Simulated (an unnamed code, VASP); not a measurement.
# WSeS in two plane-wave programs, part 2 of 3

Aim: how closely do two programs agree when they are given the same cell, functional and k mesh? The cell is taken from a series of runs on this material, whose earlier steps may have relaxed, scaled, displaced or heated it; both programs get it as it stands.

VASP 6.6.1 and the unnamed code.

So far: The starting structure; the unnamed code: zone-centre phonons, PBEsol, pair 1.

## Step 3: VASP: zone-centre phonons, PBEsol, pair 1

Level of this step: PBEsol, no spin polarisation; plane waves and PAW (W, S, Se) (VASP).

The same cell, functional and mesh now go to VASP, with its own data sets.

Lines of VASP's logs that name or quote its potential files are left out.

Contents of INCAR:

```
SYSTEM = WSeS
PREC = Accurate
ENCUT = 600
EDIFF = 1E-08
NELM = 120
ISMEAR = 0
SIGMA = 0.01
LREAL = .FALSE.
ALGO = Normal
GGA = PS
NBANDS = 15
LASPH = .TRUE.
LORBIT = 11
LWAVE = .FALSE.
LCHARG = .FALSE.
ISIF = 2
LDIPOL = .TRUE.
IDIPOL = 3
DIPOL = 0.5 0.5 0.328
LVHAR = .TRUE.
IBRION = 8
GGA_COMPAT = .FALSE.
EFERMI = MIDGAP
NELMDL = -8
KPAR = 2
```

Contents of POSCAR:

```
WSeS
1.0
    3.2069962185      0.0000000000      0.0000000000
   -1.6034981092      2.8606604010      0.0000000000
    0.0000000000      0.0000000000     30.4000000000
W S Se
1 1 1
Direct
    0.3345150415      0.6690300829      0.3297427527
    0.6659831381      0.3319662762      0.3795967241
    0.6661684871      0.3323369742      0.2742131547
```

Contents of KPOINTS:

```
Automatic mesh
0
Gamma
12 12 1
0 0 0
```

Potentials, in the order of the species: W, S and Se (PBE family, release 64).

Launch:

```
$ mpirun -np 2 vasp_std
```

Numbers of over 12 decimals in the logs are rounded to 6 here.

Log:

```text
[banner, memory and clock lines left out]
running    2 mpi-ranks, on    1 nodes
 distrk:  each k-point on    1 cores,    2 groups
 distr:  one band on    1 cores,    1 groups

 POSCAR found type information on POSCAR W S Se
 POSCAR found :  3 types and       3 ions
|                                                                             |
|               ----> ADVICE to this user running VASP <----                  |
|                                                                             |
|     You enforced a specific xc type in the INCAR file but a different       |
|     [... a line on the potential file left out ...]
|     I HOPE YOU KNOW WHAT YOU ARE DOING!                                     |
|                                                                             |

 LDA part: xc-table for (Slater+PW92), standard interpolation
 POSCAR, INCAR and KPOINTS ok, starting setup
 FFT: planning ... GRIDC
 FFT: planning ... GRID_SOFT
 FFT: planning ... GRID
 WAVECAR not read
 entering main loop
       N       E                     dE             d eps       ncg     rms          rms(c)
DAV:   1     0.143926435969E+03    0.14393E+03   -0.60204E+03  1290   0.938E+02
DAV:   2    -0.613552783503E+01   -0.15006E+03   -0.13942E+03  2222   0.161E+02
DAV:   3    -0.250703064705E+02   -0.18935E+02   -0.18789E+02  1844   0.731E+01
[... 7 lines left out ...]
DAV:  11    -0.242436668626E+02    0.79034E-01   -0.16114E-01  1654   0.355E+00    0.753E-01
DAV:  12    -0.242425573730E+02    0.11095E-02   -0.28290E-02  1829   0.115E+00    0.314E-01
DAV:  13    -0.242411435994E+02    0.14138E-02   -0.51743E-03  1787   0.526E-01    0.150E-01
DAV:  14    -0.242410651756E+02    0.78424E-04   -0.46549E-04  1829   0.163E-01    0.792E-02
[...]
DAV:  26    -0.242415601792E+02   -0.13436E-05   -0.19976E-08  1483   0.493E-04    0.113E-04
DAV:  27    -0.242415608182E+02   -0.63906E-06   -0.80732E-09  1385   0.258E-04    0.149E-04
DAV:  28    -0.242415609622E+02   -0.14394E-06    0.21597E-10  1534   0.909E-05    0.779E-05
DAV:  29    -0.242415612151E+02   -0.25295E-06   -0.18432E-09  1186   0.146E-04    0.343E-05
DAV:  30    -0.242415612356E+02   -0.20535E-07    0.47182E-10  1450   0.764E-05    0.552E-05
DAV:  31    -0.242415612494E+02   -0.13750E-07    0.64326E-10  1380   0.333E-05    0.339E-05
DAV:  32    -0.242415612596E+02   -0.10170E-07    0.65161E-10  1275   0.242E-05    0.274E-06
DAV:  33    -0.242415612612E+02   -0.16578E-08    0.69767E-10  1303   0.100E-05
   1 F= -.24241561E+02 E0= -.24241561E+02  d E =0.000000E+00
 Linear response reoptimize wavefunctions to high precision
DAV:   1    -0.242415612621E+02   -0.93985E-09    0.69975E-10  1338   0.571E-06
DAV:   2    -0.242415612621E+02    0.27285E-10    0.70633E-10  1401   0.227E-06
 Linear response DOF=           9
 Linear response progress:
  Degree of freedom:   1/  9
       N       E                     dE             d eps       ncg     rms          rms(c)
RMM:   1    -0.115412806225E+00   -0.11541E+00   -0.10622E-01  4043   0.178E+00
RMM:   2    -0.110607165819E+00    0.48056E-02   -0.34165E-03  3451   0.361E-01    0.175E-01
RMM:   3    -0.110022564821E+00    0.58460E-03   -0.29359E-04  3505   0.985E-02    0.104E-01
RMM:   4    -0.109832146502E+00    0.19042E-03   -0.36950E-04  3466   0.118E-01    0.141E-02
[...]
RMM:  10    -0.937092619424E-01   -0.35894E-07    0.61579E-09  4097   0.462E-05    0.498E-06
RMM:  11    -0.937092866054E-01   -0.24663E-07   -0.18147E-08  4148   0.293E-05    0.347E-06
RMM:  12    -0.937092839609E-01    0.26445E-08   -0.10597E-08  3906   0.264E-05    0.101E-06
 first order change of Fermi-energy  -0.27914E-03
 force on displaced ion       2 direction 1 : -10.440  -0.002   0.001
 Linear response progress:
  Degree of freedom:   5/  9
       N       E                     dE             d eps       ncg     rms          rms(c)
RMM:   1    -0.961982728927E-01   -0.96198E-01    0.12941E-02  3115   0.209E+00
RMM:   2    -0.944671402843E-01    0.17311E-02   -0.24838E-03  2078   0.385E-01    0.135E-01
RMM:   3    -0.946555291803E-01   -0.18839E-03   -0.12597E-04  2110   0.705E-02    0.780E-02
RMM:   4    -0.949263298983E-01   -0.27080E-03   -0.80110E-05  2200   0.463E-02    0.145E-02
RMM:   5    -0.948754421789E-01    0.50888E-04   -0.43168E-06  2329   0.112E-02    0.665E-03
RMM:   6    -0.948473826921E-01    0.28059E-04   -0.78183E-07  2243   0.470E-03    0.261E-03
RMM:   7    -0.948471261791E-01    0.25651E-06   -0.11687E-08  2337   0.887E-04    0.172E-03
RMM:   8    -0.948558549029E-01   -0.87287E-05   -0.64406E-08  2121   0.119E-03    0.405E-04
RMM:   9    -0.948553510042E-01    0.50390E-06    0.15216E-09  2390   0.293E-04    0.176E-04
[...]
RMM:   8    -0.145111839683E+00   -0.91301E-04   -0.21418E-06  2289   0.644E-03    0.241E-03
RMM:   9    -0.145173151453E+00   -0.61312E-04   -0.18500E-06  2228   0.472E-03    0.118E-03
RMM:  10    -0.145226944113E+00   -0.53793E-04   -0.11842E-06  2301   0.343E-03    0.596E-04
RMM:  11    -0.145246020202E+00   -0.19076E-04   -0.78629E-07  2408   0.214E-03    0.312E-04
RMM:  12    -0.145249871915E+00   -0.38517E-05   -0.42098E-07  2430   0.136E-03    0.159E-04
RMM:  13    -0.145255480981E+00   -0.56091E-05   -0.75371E-07  2445   0.964E-04    0.913E-05
RMM:  14    -0.145253862099E+00    0.16189E-05    0.33052E-07  2509   0.563E-04    0.535E-05
[...]
RMM:  19    -0.145250601848E+00    0.13521E-06   -0.73155E-08  2324   0.471E-05    0.249E-06
RMM:  20    -0.145250563998E+00    0.37850E-07   -0.13211E-08  2278   0.399E-05    0.112E-06
RMM:  21    -0.145250606058E+00   -0.42060E-07   -0.52397E-08  2183   0.371E-05    0.898E-07
RMM:  22    -0.145250643412E+00   -0.37354E-07   -0.10053E-08  2047   0.348E-05    0.614E-07
RMM:  23    -0.145250699136E+00   -0.55724E-07    0.93643E-10  2140   0.349E-05    0.541E-07
RMM:  24    -0.145250727959E+00   -0.28823E-07    0.31288E-09  1872   0.343E-05    0.314E-07
RMM:  25    -0.145250750429E+00   -0.22470E-07    0.16934E-09  2025   0.344E-05    0.134E-07
RMM:  26    -0.145250753250E+00   -0.28207E-08    0.55297E-09  1892   0.342E-05    0.539E-08
 first order change of Fermi-energy  -0.42891E+00
 force on displaced ion       2 direction 3 :   0.000   0.499 -19.231
 Linear response progress:
  Degree of freedom:   7/  9
       N       E                     dE             d eps       ncg     rms          rms(c)
RMM:   1    -0.699195440265E-01   -0.69920E-01    0.37082E-02  5300   0.149E+00
RMM:   2    -0.689993484211E-01    0.92020E-03   -0.17964E-03  3634   0.294E-01    0.942E-02
RMM:   3    -0.690862982811E-01   -0.86950E-04   -0.59350E-05  3703   0.463E-02    0.566E-02
RMM:   4    -0.692315327380E-01   -0.14523E-03   -0.24347E-05  3772   0.318E-02    0.691E-03
RMM:   5    -0.691978134669E-01    0.33719E-04   -0.13684E-06  3859   0.646E-03    0.202E-03
RMM:   6    -0.691879333151E-01    0.98802E-05   -0.32451E-07  4015   0.178E-03    0.525E-04
RMM:   7    -0.691911422897E-01   -0.32090E-05   -0.17016E-07  3834   0.724E-04    0.153E-04
RMM:   8    -0.691906870253E-01    0.45526E-06   -0.80611E-08  4077   0.165E-04    0.289E-05
RMM:   9    -0.691904510971E-01    0.23593E-06   -0.38570E-08  4072   0.569E-05    0.115E-05
RMM:  10    -0.691903766320E-01    0.74465E-07   -0.12474E-08  4123   0.322E-05    0.283E-06
RMM:  11    -0.691903725161E-01    0.41159E-08   -0.21364E-08  3988   0.244E-05    0.239E-06
 first order change of Fermi-energy  -0.25654E-03
 force on displaced ion       3 direction 1 :  -9.212  -0.001  -0.001
 Linear response progress:
  Degree of freedom:   8/  9
       N       E                     dE             d eps       ncg     rms          rms(c)
RMM:   1    -0.709390668182E-01   -0.70939E-01    0.40972E-02  3030   0.150E+00
RMM:   2    -0.701066311324E-01    0.83244E-03   -0.18813E-03  2096   0.296E-01    0.962E-02
RMM:   3    -0.701944965995E-01   -0.87865E-04   -0.76004E-05  2149   0.472E-02    0.578E-02
RMM:   4    -0.703462265779E-01   -0.15173E-03   -0.33603E-05  2204   0.330E-02    0.766E-03
RMM:   5    -0.703232015926E-01    0.23025E-04   -0.15739E-06  2280   0.665E-03    0.426E-03
RMM:   6    -0.703011482820E-01    0.22053E-04   -0.41268E-07  2208   0.355E-03    0.749E-04
RMM:   7    -0.703011906348E-01   -0.42353E-07   -0.21829E-08  2349   0.646E-04    0.321E-04
RMM:   8    -0.703031972330E-01   -0.20066E-05   -0.99713E-09  2144   0.404E-04    0.781E-05
RMM:   9    -0.703029200652E-01    0.27717E-06   -0.91916E-10  2423   0.108E-04    0.218E-05
RMM:  10    -0.703026550866E-01    0.26498E-06   -0.43758E-10  2175   0.504E-05    0.563E-06
RMM:  11    -0.703026755653E-01   -0.20479E-07    0.22592E-09  2415   0.286E-05    0.224E-06
RMM:  12    -0.703026705605E-01    0.50048E-08    0.12982E-08  2189   0.252E-05    0.991E-07
 first order change of Fermi-energy  -0.37453E-01
 force on displaced ion       3 direction 2 :  -0.000  -8.911  -0.416
 Linear response progress:
  Degree of freedom:   9/  9
       N       E                     dE             d eps       ncg     rms          rms(c)
RMM:   1    -0.144928387827E+00   -0.14493E+00    0.75813E-02  3664   0.198E+00
RMM:   2    -0.126612127418E+00    0.18316E-01   -0.11473E-02  2248   0.683E-01    0.317E-01
RMM:   3    -0.122249755541E+00    0.43624E-02   -0.13295E-02  2288   0.406E-01    0.225E-01
[... 8 lines left out ...]
RMM:  12    -0.122055014615E+00   -0.77721E-05   -0.70502E-07  2486   0.181E-03    0.277E-04
RMM:  13    -0.122058431920E+00   -0.34173E-05   -0.82945E-07  2497   0.769E-04    0.120E-04
RMM:  14    -0.122057600329E+00    0.83159E-06   -0.11507E-06  2517   0.654E-04    0.625E-05
[...]
RMM:  19    -0.122053458935E+00    0.10026E-06   -0.24965E-08  2319   0.311E-05    0.290E-06
RMM:  20    -0.122053403010E+00    0.55925E-07    0.55719E-09  2337   0.279E-05    0.203E-06
RMM:  21    -0.122053465999E+00   -0.62990E-07   -0.72986E-09  2216   0.222E-05    0.119E-06
RMM:  22    -0.122053530115E+00   -0.64116E-07   -0.76464E-09  2184   0.212E-05    0.108E-06
RMM:  23    -0.122053591844E+00   -0.61729E-07   -0.10975E-08  2247   0.201E-05    0.662E-07
RMM:  24    -0.122053626313E+00   -0.34469E-07   -0.12184E-08  2032   0.191E-05    0.437E-07
RMM:  25    -0.122053638108E+00   -0.11795E-07   -0.46582E-09  1981   0.188E-05    0.197E-07
RMM:  26    -0.122053649014E+00   -0.10907E-07   -0.64166E-09  1974   0.188E-05    0.877E-08
 first order change of Fermi-energy  -0.10662E+01
 force on displaced ion       3 direction 3 :  -0.000  -0.418 -18.435
 Linear response finished
```

Parts of OUTCAR (step 3):

```text
ion  position               nearest neighbor table
   1  0.335  0.669  0.330-   2 2.41   2 2.41   2 2.43   3 2.52   3 2.52   3 2.54
   2  0.666  0.332  0.380-   1 2.41   1 2.41   1 2.43
   3  0.666  0.332  0.274-   1 2.52   1 2.52   1 2.54

  LATTYP: Found a base centered orthorhombic cell.
 ALAT       =     3.2069962185
 B/A-ratio  =     1.7840123318
 C/A-ratio  =     9.4792752871

 Subroutine GETGRP returns: Found  2 space group operations
 (whereof  2 operations were pure point group operations)

The static configuration has the point symmetry C_1h.

 Found     43 irreducible k-points:

   k-points           NKPTS =     43   k-points in BZ     NKDIM =     43   number of bands    NBANDS=     15

   dimension x,y,z NGX =    28 NGY =   28 NGZ =  250
   dimension x,y,z NGXF=    56 NGYF=   56 NGZF=  500

   ENCUT  =  600.0 eV  44.10 Ry    6.64 a.u.   6.41  6.55 60.72*2*pi/ulx,y,z

   NELECT =      18.0000    total number of electrons

 k-points in reciprocal lattice and weights: Automatic mesh
   0.00000000  0.00000000  0.00000000       0.007
   0.08333333 -0.00000000  0.00000000       0.028
   0.16666667  0.00000000  0.00000000       0.028
   0.25000000  0.00000000  0.00000000       0.028
   0.33333333  0.00000000  0.00000000       0.028
   0.41666667 -0.00000000  0.00000000       0.028
   0.50000000  0.00000000  0.00000000       0.014
   0.00000000  0.08333333  0.00000000       0.014
   0.08333333  0.08333333  0.00000000       0.028
[...]
0.16666667  0.41666667  0.00000000       0.014
   0.00000000  0.50000000  0.00000000       0.007

 dipolmoment           0.000000      0.000000      0.034222 electrons x Angstroem

 average (electrostatic) potential at core
       1 -48.6529       2 -94.6890       3 -61.3227

  Total       -0.5525063     -2.3260708     -0.0844526     -0.0000000      0.0004597      0.0000000
  in kB       -3.1740187    -13.3627293     -0.4851604     -0.0000000      0.0026410      0.0000000
  external PRESSURE =      -5.6739695 kB  Pullay stress =       0.0000000 kB

  energy-cutoff  :      600.00
  volume of cell :      278.89
      direct lattice vectors                 reciprocal lattice vectors
     3.206996219  0.000000000  0.000000000     0.311818266  0.174784815  0.000000000
    -1.603498109  2.860660401  0.000000000     0.000000000  0.349569631  0.000000000
     0.000000000  0.000000000 30.400000000     0.000000000  0.000000000  0.032894737

 POSITION                                       TOTAL-FORCE (eV/Angst)
 -----------------------------------------------------------------------------------
      0.00000      1.91387     10.02418         0.000000      0.001371      0.011558
      1.60350      0.94964     11.53974        -0.000000     -0.000555     -0.030570
      1.60350      0.95070      8.33608        -0.000000     -0.000816      0.019011
 -----------------------------------------------------------------------------------
    total drift:                               -0.000000     -0.000333     -0.000107

 Eigenvectors and eigenvalues of the dynamical matrix
 ----------------------------------------------------

   1 f  =   12.980021 THz    81.555875 2PiTHz  432.966882 cm-1    53.681028 meV
             X         Y         Z           dx          dy          dz
      0.000000  1.913868 10.024180     0.000000    0.020609   -0.383916
      1.603498  0.949643 11.539740    -0.000000   -0.052821    0.916487
      1.603498  0.950703  8.336080    -0.000000    0.002225    0.097163

   2 f  =    9.904852 THz    62.234022 2PiTHz  330.390305 cm-1    40.963159 meV
             X         Y         Z           dx          dy          dz
      0.000000  1.913868 10.024180     0.463485    0.000000    0.000000
      1.603498  0.949643 11.539740    -0.873177   -0.000000   -0.000000
      1.603498  0.950703  8.336080    -0.150810   -0.000000   -0.000000

   3 f  =    9.701133 THz    60.954015 2PiTHz  323.594960 cm-1    40.120644 meV
             X         Y         Z           dx          dy          dz
      0.000000  1.913868 10.024180    -0.000000    0.462615    0.032529
      1.603498  0.949643 11.539740     0.000000   -0.871339   -0.043003
      1.603498  0.950703  8.336080     0.000000   -0.150592   -0.034206

   4 f  =    8.481780 THz    53.292594 2PiTHz  282.921720 cm-1    35.077807 meV
             X         Y         Z           dx          dy          dz
      0.000000  1.913868 10.024180     0.000000    0.003004    0.397328
      1.603498  0.949643 11.539740    -0.000000    0.043525    0.262021
      1.603498  0.950703  8.336080    -0.000000   -0.032226   -0.877800

   5 f  =    6.086248 THz    38.241024 2PiTHz  203.015381 cm-1    25.170688 meV
             X         Y         Z           dx          dy          dz
      0.000000  1.913868 10.024180    -0.402101   -0.000000    0.000000
      1.603498  0.949643 11.539740    -0.358916   -0.000000   -0.000000
      1.603498  0.950703  8.336080     0.842315    0.000000   -0.000000

   6 f  =    5.983964 THz    37.598356 2PiTHz  199.603560 cm-1    24.747676 meV
             X         Y         Z           dx          dy          dz
      0.000000  1.913868 10.024180    -0.000000    0.402562   -0.018591
      1.603498  0.949643 11.539740    -0.000000    0.356801    0.001320
      1.603498  0.950703  8.336080     0.000000   -0.841742    0.041950

   7 f/i=    0.000113 THz     0.000713 2PiTHz    0.003785 cm-1     0.000469 meV
             X         Y         Z           dx          dy          dz
      0.000000  1.913868 10.024180     0.789618   -0.000000   -0.000000
      1.603498  0.949643 11.539740     0.329760   -0.000000   -0.000000
      1.603498  0.950703  8.336080     0.517457   -0.000000   -0.000000

   8 f/i=    0.000513 THz     0.003225 2PiTHz    0.017120 cm-1     0.002123 meV
             X         Y         Z           dx          dy          dz
      0.000000  1.913868 10.024180     0.000000    0.789618    0.000206
      1.603498  0.949643 11.539740     0.000000    0.329797    0.000064
      1.603498  0.950703  8.336080     0.000000    0.517434    0.000172

   9 f/i=    0.793751 THz     4.987285 2PiTHz   26.476687 cm-1     3.282689 meV
             X         Y         Z           dx          dy          dz
      0.000000  1.913868 10.024180    -0.000000   -0.001212    0.832667
      1.603498  0.949643 11.539740    -0.000000   -0.003199    0.299242
      1.603498  0.950703  8.336080    -0.000000    0.003364    0.465936

 ELASTIC MODULI CONTR FROM IONIC RELAXATION (kBar)
 Direction    XX          YY          ZZ          XY          YZ          ZX
 --------------------------------------------------------------------------------
 XX         -87.2924    -69.2241   -207.1651     -0.0000      3.7913      0.0000
 YY         -69.2241    -91.9919   -215.8875     -0.0000     -4.2313     -0.0000
 ZZ        -207.1651   -215.8875   -564.3867     -0.0000     -0.6193     -0.0000
 XY          -0.0000     -0.0000     -0.0000     -9.2580     -0.0000      4.9244
 YZ           3.7913     -4.2313     -0.6193     -0.0000   -277.7687     -0.0000
 ZX           0.0000     -0.0000     -0.0000      4.9244     -0.0000   -257.1460
 --------------------------------------------------------------------------------

 vacuum level on the upper side and lower side of the slab         2.527         1.852
```

This run has no spin polarisation, so a moment on W, if there is one, isn't seen. The gap is read on the k-mesh alone, so it is an upper bound where the band edges lie off the mesh. Energies printed during the response cycles are not total energies of the cell. The PAW data sets were made with PBE, which is usual practice but a small mismatch for other functionals. The data set W keeps the semicore shell frozen, which is cheaper and a little less accurate.

## Step 4: Differences

Known differences besides the potentials themselves: fixed occupations in the unnamed code, narrow Gaussian smearing in VASP; the unnamed code cuts the interaction across the vacuum, VASP repeats the sheet with a dipole correction (LDIPOL); the data sets hold 36 valence electrons in the unnamed code (on its PAW soft_1 files) and 18 in VASP; the cutoff is 420 eV in the unnamed code and 600 eV in VASP; the unnamed code makes its cores anew for this functional, VASP keeps those of its PBE data sets. Total energies have different zeros and are not compared.

The two programs side by side:

```csv
quantity,unnamed code,VASP,difference
frequency 1 of the sorted lists (cm⁻¹),0.0,-26.5,+26.5
```

That frequency is where the two lists differ most. Here are all the zone-centre modes by rising frequency (cm⁻¹; imaginary ones negative). Three are rigid translations and should lie at zero:

```csv
program,modes
unnamed code,"0.0, 0.0, 0.0, 198.7, 202.2, 279.0, 321.9, 328.7, 412.9"
VASP,"-26.5, 0.0, 0.0, 199.6, 203.0, 282.9, 323.6, 330.4, 433.0"
```

Not compared: the zone-centre modes one by one (VASP has an acoustic mode far from zero). Where the cell holds vacuum, a pressure given here is an average over it and none of the material.

## A fault in the set-up: the dipole correction in a response run

The input of VASP's phonon run in step 3 combines linear response (IBRION = 8) with the dipole correction (LDIPOL). VASP doesn't warn of that, but in this version the combination can spoil the modes that move atoms along the normal. The modes show it: a free slab can be moved in any direction at no cost, so three of them must be zero, yet only two lie within 10 cm⁻¹ of zero.

The rerun leaves the dipole correction out. Changes to INCAR:

```diff
-LDIPOL = .TRUE.
-IDIPOL = 3
-DIPOL = 0.5 0.5 0.328
-LVHAR = .TRUE.
-KPAR = 2
+KPAR = 8
```

KPAR shares the k points among the ranks. The runs side by side:

| run | LDIPOL |
| --- | --- |
| first run | on |
| rerun | off |
| finite displacements | on |

The modes in cm⁻¹, with imaginary ones negative and each column sorted, so that a row need not be the same vibration throughout:

| no. | first run | rerun | finite displacements | unnamed code, unchanged |
| --- | --- | --- | --- | --- |
| 1 | -26.5 | 0.0 | 0.0 | 0.0 |
| 2 | 0.0 | 0.0 | 0.0 | 0.0 |
| 3 | 0.0 | 0.0 | 0.0 | 0.0 |
| 4 | 199.6 | 199.6 | 199.5 | 198.7 |
| 5 | 203.0 | 203.0 | 203.0 | 202.2 |
| 6 | 282.9 | 280.9 | 280.9 | 279.0 |
| 7 | 323.6 | 323.5 | 323.5 | 321.9 |
| 8 | 330.4 | 330.4 | 330.4 | 328.7 |
| 9 | 433.0 | 415.6 | 415.7 | 412.9 |

Finite displacements (IBRION = 6) are an independent check, and do work with the dipole correction. Row by row, the rerun and that check differ by at most 0.1 cm⁻¹. The first run was on 2 MPI ranks of Intel Xeon 6975P-C (Granite Rapids), shared host. The new runs used another build of VASP 6.6.1, on 8 MPI ranks of AMD EPYC (Zen 4) in a virtual machine, shared host.

Row by row, the first run and the rerun differ most at no. 1 (-26.5 against 0.0 cm⁻¹) and no. 9 (433.0 against 415.6 cm⁻¹). Row by row, the rerun and the unnamed code differ by at most 2.8 cm⁻¹. These values supersede the first ones. Other numbers and conclusions above still rest on the first settings, and may be off too.

(Continued in part 3 of 3.)

[Lines on the potential files, build, host, timing and source positions are cut from VASP's logs without a mark.]

[Logs are printed without paths, hosts, clocks, repeated set-up lines and the standing remarks that a program may print on its own settings, such as how far it seeks lower states.]

[Hosts, paths, dates, database ids (printed as entryN), source tags and the programs' standing remarks are cut or masked in the printed files.]

[VASP runs that did not converge can be left out without a line of their own.]
